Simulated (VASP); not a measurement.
# KEu3 (Pm-3m) in VASP: settings compared

The runs below take KEu3 through single point, with RPBE+D3(BJ), RPBE.

All numbers are computed with VASP 6.6.1; they aren't measurements. Logs are shortened: lines on timing, memory, paths and dates and some standing lists are left out, and cuts for length are marked.

## Step 1: The cell of the first run

Symmetry: Pm-3m, No. 221, cubic system. Conventional cell: a = 5.885 Å, b = 5.885 Å, c = 5.885 Å, α = 90.00°, β = 90.00°, γ = 90.00°. Within 5.5 Å of K (site symmetry m-3m) lie 12 Eu at 4.16 Å. Within 5.5 Å of Eu (site symmetry 4/mmm) lie 4 K at 4.16 Å and 8 Eu at 4.16 Å.

## Step 2: Single point, RPBE+D3(BJ), collinear spin, ferromagnetic start

Contents of INCAR:

```
  PREC = Accurate
  ENCUT = 520
  EDIFF = 1E-6
  ISMEAR = -1
  SIGMA = 0.15
  LREAL = False
  LASPH = True
  NELM = 150
  ALGO = Normal
  ISIF = 2
  LWAVE = False
  LCHARG = False
  ISPIN = 2
  MAGMOM = 0 7 7 7
  LORBIT = 11
  LMAXMIX = 6
  GGA = RP
  IVDW = 12
  NBANDS = 42
```

Contents of KPOINTS:

```
regular mesh
0
Gamma
  4 4 4
```

Contents of POSCAR:

```
KEu3
1.0
    5.8850400000      0.0000000000      0.0000000000
    0.0000000000      5.8850400000      0.0000000000
    0.0000000000      0.0000000000      5.8850400000
K Eu
1 3
Direct
    0.0000000000      0.0000000000      0.0000000000
    0.0000000000      0.5000000000      0.5000000000
    0.5000000000      0.0000000000      0.5000000000
    0.5000000000      0.5000000000      0.0000000000
```

Potentials or basis: VASP PAW PBE potentials, release 64 (K_sv, Eu).

On the command line:

```console
$ cat potpaw_PBE.64/K_sv/POTCAR potpaw_PBE.64/Eu/POTCAR > POTCAR
$ mpirun -np 1 vasp_std > vasp.out
```

OUTCAR:

```text
PREC = Accurate
   ENCUT = 520
   EDIFF = 1E-6
   ISMEAR = -1
   LREAL = False
   LASPH = True
   NELM = 150
   ISIF = 2
   ISPIN = 2
   LORBIT = 11
   GGA = RP
   IVDW = 12
 IVDW          = 12

 ion  position               nearest neighbor table
   1  0.000  0.000  0.000-
   2  0.000  0.500  0.500-
   3  0.500  0.000  0.500-
   4  0.500  0.500  0.000-

  LATTYP: Found a simple cubic cell.
 ALAT       =     5.8850400000

  Lattice vectors:

 A1 = (   5.8850400000,   0.0000000000,   0.0000000000)
 A2 = (   0.0000000000,   5.8850400000,   0.0000000000)
 A3 = (   0.0000000000,   0.0000000000,   5.8850400000)

Analysis of symmetry for initial positions (statically):
=====================================================================
 Subroutine PRICEL returns:
 Original cell was already a primitive cell.

 Routine SETGRP: Setting up the symmetry group for a
 simple cubic supercell.

 Subroutine GETGRP returns: Found 48 space group operations
 (whereof 48 operations were pure point group operations)
 out of a pool of 48 trial point group operations.

The static configuration has the point symmetry O_h .

Analysis of symmetry for dynamics (positions and initial velocities):
=====================================================================
 Subroutine PRICEL returns:
 Original cell was already a primitive cell.

 Routine SETGRP: Setting up the symmetry group for a
 simple cubic supercell.

 Subroutine GETGRP returns: Found 48 space group operations
 (whereof 48 operations were pure point group operations)
 out of a pool of 48 trial point group operations.

The dynamic configuration has the point symmetry O_h .

Analysis of structural, dynamic, and magnetic symmetry:
=====================================================================
 Subroutine PRICEL returns:
 Original cell was already a primitive cell.

 Routine SETGRP: Setting up the symmetry group for a
 simple cubic supercell.

 Subroutine GETGRP returns: Found 48 space group operations
 (whereof 48 operations were pure point group operations)
 out of a pool of 48 trial point group operations.

The overall configuration has the point symmetry O_h .

 Subroutine INISYM returns: Found 48 space group operations
 (whereof 48 operations are pure point group operations),
 and found     1 'primitive' translations

----------------------------------------------------------------------------------------

                                     Primitive cell

  volume of cell :     203.8207

  direct lattice vectors                    reciprocal lattice vectors
     5.885040000  0.000000000  0.000000000     0.169922379  0.000000000  0.000000000
     0.000000000  5.885040000  0.000000000     0.000000000  0.169922379  0.000000000
     0.000000000  0.000000000  5.885040000     0.000000000  0.000000000  0.169922379

  length of vectors
     5.885040000  5.885040000  5.885040000     0.169922379  0.169922379  0.169922379

  position of ions in fractional coordinates (direct lattice)
     0.000000000  0.000000000  0.000000000
     0.000000000  0.500000000  0.500000000
     0.500000000  0.000000000  0.500000000
     0.500000000  0.500000000  0.000000000

  ion indices of the primitive-cell ions
   primitive index   ion index
                 1           1
                 2           2
                 3           3
                 4           4

----------------------------------------------------------------------------------------

 KPOINTS: regular mesh

Automatic generation of k-mesh.
 Grid dimensions read from file:
 generate k-points for:    4    4    4

 Generating k-lattice:

  Cartesian coordinates                     Fractional coordinates (reciprocal lattice)
     0.042480595  0.000000000  0.000000000     0.250000000  0.000000000  0.000000000
     0.000000000  0.042480595  0.000000000     0.000000000  0.250000000  0.000000000
     0.000000000  0.000000000  0.042480595     0.000000000  0.000000000  0.250000000

  Length of vectors
     0.042480595  0.042480595  0.042480595

  Shift w.r.t. Gamma in fractional coordinates (k-lattice)
     0.000000000  0.000000000  0.000000000

 Subroutine IBZKPT returns following result:
 ===========================================

 Found     10 irreducible k-points:

 Following reciprocal coordinates:
            Coordinates               Weight
  0.000000  0.000000  0.000000      1.000000
  0.250000  0.000000  0.000000      6.000000
  0.500000  0.000000  0.000000      3.000000
  0.250000  0.250000  0.000000     12.000000
  0.500000  0.250000  0.000000     12.000000
  0.500000  0.500000  0.000000      3.000000
  0.250000  0.250000  0.250000      8.000000
  0.500000  0.250000  0.250000     12.000000
  0.500000  0.500000  0.250000      6.000000
  0.500000  0.500000  0.500000      1.000000
   k-points           NKPTS =     10   k-points in BZ     NKDIM =     10   number of bands    NBANDS=     42
   number of dos      NEDOS =    301   number of ions     NIONS =      4
   total plane-waves  NPLWV = 110592
   dimension x,y,z NGX =    48 NGY =   48 NGZ =   48
   dimension x,y,z NGXF=    96 NGYF=   96 NGZF=   96
   ions per type =               1   3
   NGX,Y,Z   is equivalent  to a cutoff of  13.56, 13.56, 13.56 a.u.
   NGXF,Y,Z  is equivalent  to a cutoff of  27.12, 27.12, 27.12 a.u.
 SYSTEM =  unknown system
   PREC   = accura    normal or accurate (medium, high low for compatibility)
   ISTART =      0    job   : 0-new  1-cont  2-samecut
   ICHARG =      2    charge: 1-file 2-atom 10-const
   ISPIN  =      2    spin polarized calculation?
   LNONCOLLINEAR =      F non collinear calculations
   LSORBIT =      F    spin-orbit coupling
   LASPH  =      T    aspherical Exc in radial PAW
   ENCUT  =  520.0 eV  38.22 Ry    6.18 a.u.  10.94 10.94 10.94*2*pi/ulx,y,z
   NELM   =    150;   NELMIN=  2; NELMDL= -5     # of ELM steps
   EDIFF  = 0.1E-05   stopping-criterion for ELM
   LREAL  =      F    real-space projection
   EDIFFG = 0.1E-04   stopping-criterion for IOM
   NSW    =      0    number of steps for IOM
   IBRION =     -1    ionic relax: 0-MD 1-quasi-New 2-CG
   NFREE  =      0    steps in history (QN), initial steepest desc. (CG)
   ISIF   =      2    stress and relaxation
   ISYM   =      2    0-nonsym 1-usesym 2-fastsym
   POTIM  = 0.5000    time-step for ionic-motion
   TEBEG  =    0.0;   TEEND  =   0.0 temperature during run
   PSTRESS=    0.0 pullay stress
   NELECT =      60.0000    total number of electrons
   NUPDOWN=      -1.0000    fix difference up-down
   EMIN   =  10.00;   EMAX   =-10.00  energy-range for DOS
   EFERMI =   0.00;   METHOD = LEGACY
   ISMEAR =    -1;   SIGMA  =   0.15  broadening in eV -4-tet -1-fermi 0-gaus
   EFERMI_NEDOS =   21; number of points for ismear=-14 and -15
   IALGO  =     38    algorithm
   IMIX   =      4    mixing-type and parameters
     AMIX     =   0.40;   BMIX     =  1.00
     AMIX_MAG =   1.60;   BMIX_MAG =  1.00
  volume/ion in A,a.u.               =      50.96       343.86
  Fermi-wavevector in a.u.,A,eV,Ry     =   1.089037  2.057981 16.136521  1.186001
  Thomas-Fermi vector in A             =   2.225231
   LORBIT       =     11    0 simple, 1 ext, 2 COOP (PROOUT), +10 PAW based schemes
   GGA     = RP    functional components
   LHFCALC =     F    Hartree Fock is set to
   AEXX    =    0.0000 exact exchange contribution
   IVDW    =    12    specifies the selected vdW correction
   LEPSILON=     F    determine dielectric tensor
   LRPA    =     F    only Hartree local field effects (RPA)
 spin polarized calculation
  energy-cutoff  :      520.00
  volume of cell :      203.82
 maximum number of plane-waves:      5520
 NGX is ok and might be reduce to    48
   NGX = 21   NGY = 21   NGZ = 21

 number of electron      59.9999999 magnetization      22.2019369

 Free energy of the ion-electron system (eV)
  ---------------------------------------------------
  ext. energy  EPLUGINS =         0.00000000
  ---------------------------------------------------
  free energy    TOTEN  =       -34.17412043 eV

  energy without entropy =      -33.69780030  energy(sigma->0) =      -33.93596037

 E-fermi :   1.3891     XC(G=0):  -7.6048

 val. band max:        1.3758662299   @ k =   0.2500   0.2500   0.0000
 cond. band min:       1.4357278612   @ k =   0.5000   0.5000   0.2500
 fundamental gap:      0.0598616313
 Fermi energy:         1.3890625512

 spin component 1

 k-point     1 :       0.0000    0.0000    0.0000
  band No.  band energies     occupation
      1     -40.6878      1.00000
      2     -40.6750      1.00000
      3     -40.6750      1.00000
      4     -29.8264      1.00000
      5     -19.5286      1.00000
      6     -19.5286      1.00000
[... 34 lines left out ...]
     41       0.7514      0.98595
     42       1.2990      0.64576

 k-point     2 :       0.2500    0.0000    0.0000
  band No.  band energies     occupation
      1     -40.6862      1.00000
      2     -40.6766      1.00000
      3     -40.6750      1.00000
      4     -29.8264      1.00000
      5     -19.5166      1.00000
      6     -19.5166      1.00000
[... 34 lines left out ...]
     41       1.0067      0.92753
     42       1.4462      0.40592

 k-point     3 :       0.5000    0.0000    0.0000
  band No.  band energies     occupation
      1     -40.6835      1.00000
      2     -40.6793      1.00000
      3     -40.6750      1.00000
      4     -29.8264      1.00000
      5     -19.4998      1.00000
      6     -19.4998      1.00000
[... 266 lines left out ...]
      3     -40.6792      1.00000
      4     -29.8263      1.00000
      5     -19.5295      1.00000
      6     -19.5293      1.00000
[... 34 lines left out ...]
     41       0.7642      0.98472
     42       1.4357      0.42285

 k-point    10 :       0.5000    0.5000    0.5000
  band No.  band energies     occupation
      1     -40.6792      1.00000
      2     -40.6792      1.00000
      3     -40.6792      1.00000
      4     -29.8263      1.00000
      5     -19.5539      1.00000
      6     -19.5296      1.00000
[... 34 lines left out ...]
     41       0.7727      0.98384
     42       1.3746      0.52415
 Fermi energy:         1.3890625512

 spin component 2

 k-point     1 :       0.0000    0.0000    0.0000
  band No.  band energies     occupation
      1     -37.4698      1.00000
      2     -37.4525      1.00000
      3     -37.4525      1.00000
      4     -29.8121      1.00000
      5     -17.2308      1.00000
      6     -17.2308      1.00000
[... 34 lines left out ...]
     41       5.6389      0.00000
     42       5.6501      0.00000

 k-point     2 :       0.2500    0.0000    0.0000
  band No.  band energies     occupation
      1     -37.4676      1.00000
      2     -37.4547      1.00000
      3     -37.4525      1.00000
      4     -29.8121      1.00000
      5     -17.2151      1.00000
      6     -17.2151      1.00000
[... 34 lines left out ...]
     41       5.6278      0.00000
     42       5.6477      0.00000

 k-point     3 :       0.5000    0.0000    0.0000
  band No.  band energies     occupation
      1     -37.4640      1.00000
      2     -37.4583      1.00000
      3     -37.4525      1.00000
      4     -29.8121      1.00000
      5     -17.1929      1.00000
      6     -17.1929      1.00000
[... 267 lines left out ...]
      4     -29.8120      1.00000
      5     -17.2328      1.00000
      6     -17.2322      1.00000
[... 34 lines left out ...]
     41       5.5467      0.00000
     42       5.6012      0.00000

 k-point    10 :       0.5000    0.5000    0.5000
  band No.  band energies     occupation
      1     -37.4582      1.00000
      2     -37.4582      1.00000
      3     -37.4582      1.00000
      4     -29.8120      1.00000
      5     -17.2635      1.00000
      6     -17.2336      1.00000
[... 34 lines left out ...]
     41       5.4779      0.00000
     42       5.6191      0.00000

------------------------ aborting loop because EDIFF is reached ----------------------------------------

 Edisp (eV)   -4.64134

 E8    (eV) :    -3.4021

  FORCE on cell =-STRESS in cart. coord.  units (eV):
  Direction    XX          YY          ZZ          XY          YZ          ZX
  --------------------------------------------------------------------------------------
  -------------------------------------------------------------------------------------
  Total      -8.54871    -8.54871    -8.54871    -0.00000    -0.00000    -0.00000
  in kB     -67.19901   -67.19901   -67.19901    -0.00000    -0.00000    -0.00000
  external pressure =      -67.20 kB  Pullay stress =        0.00 kB

 VOLUME and BASIS-vectors are now :
 -----------------------------------------------------------------------------
  energy-cutoff  :      520.00
  volume of cell :      203.82
      direct lattice vectors                 reciprocal lattice vectors
     5.885040000  0.000000000  0.000000000     0.169922379  0.000000000  0.000000000
     0.000000000  5.885040000  0.000000000     0.000000000  0.169922379  0.000000000
     0.000000000  0.000000000  5.885040000     0.000000000  0.000000000  0.169922379

 POSITION                                       TOTAL-FORCE (eV/Angst)
 -----------------------------------------------------------------------------------
      0.00000      0.00000      0.00000         0.000000      0.000000      0.000000
      0.00000      2.94252      2.94252         0.000000      0.000000      0.000000
      2.94252      0.00000      2.94252         0.000000      0.000000      0.000000
      2.94252      2.94252      0.00000         0.000000      0.000000      0.000000
 -----------------------------------------------------------------------------------
    total drift:                                0.000000     -0.000000     -0.000000

  FREE ENERGIE OF THE ION-ELECTRON SYSTEM (eV)
  ---------------------------------------------------
  free  energy   TOTEN  =       -38.8154596633 eV

  energy  without entropy=      -38.3391395393  energy(sigma->0) =      -38.57729960

 total charge

# of ion       s       p       d       f       tot
--------------------------------------------------
    1        1.992   5.589   0.025   0.000   7.605
    2        2.083   5.746   0.213   6.697  14.739
    3        2.083   5.746   0.213   6.697  14.739
    4        2.083   5.746   0.213   6.697  14.739
--------------------------------------------------
tot          8.242  22.827   0.663  20.092  51.823

 magnetization (x)

# of ion       s       p       d       f       tot
--------------------------------------------------
    1        0.002   0.006   0.005   0.000   0.013
    2       -0.000  -0.106   0.114   6.696   6.704
    3       -0.000  -0.106   0.114   6.696   6.704
    4       -0.000  -0.106   0.114   6.696   6.704
--------------------------------------------------
tot          0.001  -0.310   0.346  20.088  20.125
```

Run time: 22 min. Hardware: 1 thread of Intel Xeon Platinum 8259CL at 2.50GHz (Skylake/Cascade Lake), shared host; peak memory 0.49 GiB.

Results:

| Quantity | Value |
| --- | --- |
| Free energy | -38.8155 eV |
| Pressure | -6.7 GPa |
| Net moment | 22.20 μB per cell |
| Site moments | K +0.01; Eu +6.70 μB |
| Valence electrons inside the program's atomic spheres | K 7.61; Eu 14.74 |
| Dispersion energy per atom | -1.160 eV |

Levels at points of the mesh, in eV from the Fermi level:
Spin up:
| k point | band 37 | band 38 | band 39 | band 40 | band 41 | band 42 |
| --- | --- | --- | --- | --- | --- | --- |
| (0.00, 0.00, 0.00) | -0.64 | -0.64 | -0.64 | -0.64 | -0.64 | -0.09 |
| (0.50, 0.00, 0.00) | -0.66 | -0.66 | -0.64 | -0.38 | 0.19 | 0.34 |
| (0.50, 0.50, 0.00) | -0.67 | -0.65 | -0.65 | -0.63 | -0.62 | 0.26 |
| (0.50, 0.50, 0.50) | -0.63 | -0.62 | -0.62 | -0.62 | -0.62 | -0.01 |
Spin down:
```csv
k point,band 17,band 18,band 19,band 20,band 21,band 22
"(0.00, 0.00, 0.00)",-3.19,-0.34,-0.18,-0.18,0.73,0.73
"(0.50, 0.00, 0.00)",-2.00,-1.63,0.30,0.74,1.08,1.08
"(0.50, 0.50, 0.00)",-0.88,-0.88,-0.72,-0.33,1.15,1.22
"(0.50, 0.50, 0.50)",-0.69,-0.69,-0.69,-0.36,0.86,0.88
```

Caveat: the highest band isn't always empty, so the run may have too few bands; the cell stands under tension; the dispersion term is far too large for a dense solid, which distorts pressure and volume; the PAW data sets were made with another functional, which shifts forces and pressure a little; spin-orbit coupling is left out, which moves the levels of the heavy elements; semilocal functionals describe open f shells poorly, which spoils levels, moments and volumes. The state reached can hang on the start; a lower one may exist.

(Part 1 of 2 ends here.)

In VASP's log, the TOTEN of an electronic step leaves out the dispersion correction, which the final TOTEN includes.

Checking the settings:

There is a warning in the output of the VASP run above:

```
Your highest band is occupied at some k-points! Unless you are
performing a calculation for an insulator or semiconductor, without
unoccupied bands, you have included TOO FEW BANDS!! Please increase
the parameter NBANDS in file INCAR to ensure that the highest band
is unoccupied at all k-points. It is always recommended to include
a few unoccupied bands to accelerate the convergence of
molecular-dynamics runs (even for insulators or semiconductors),
since the presence of unoccupied bands improves wavefunction
prediction and helps to suppress 'band-crossings'.
```

With 42 bands the highest one wasn't always empty. A run without an empty band can't tell whether further states should be occupied, and if they should, its results are off.

So the calculation was run again with this line in the INCAR, all else as before:

```
NBANDS = 59
```

The warning no longer appears.

|  | first run | second run |
| --- | --- | --- |
| energy per atom, σ → 0 (eV) | -9.6443 | -9.6411 |
| pressure (GPa) | -6.72 | -6.85 |
| size of the cell's net moment (μB) | 22.20 | 22.82 |

With the change the net moment rises by 0.62 μB and the energy per atom rises by 0.0032 eV. As far as this setting goes, the second run's values are the better ones. The other settings and the input cell are as before, and weren't tested.

Both runs used VASP 6.6.1, the later one in a build with local bug fixes that don't change this comparison. The second took 5.3 min on one core of an Intel Xeon 6975P-C, on a shared host.
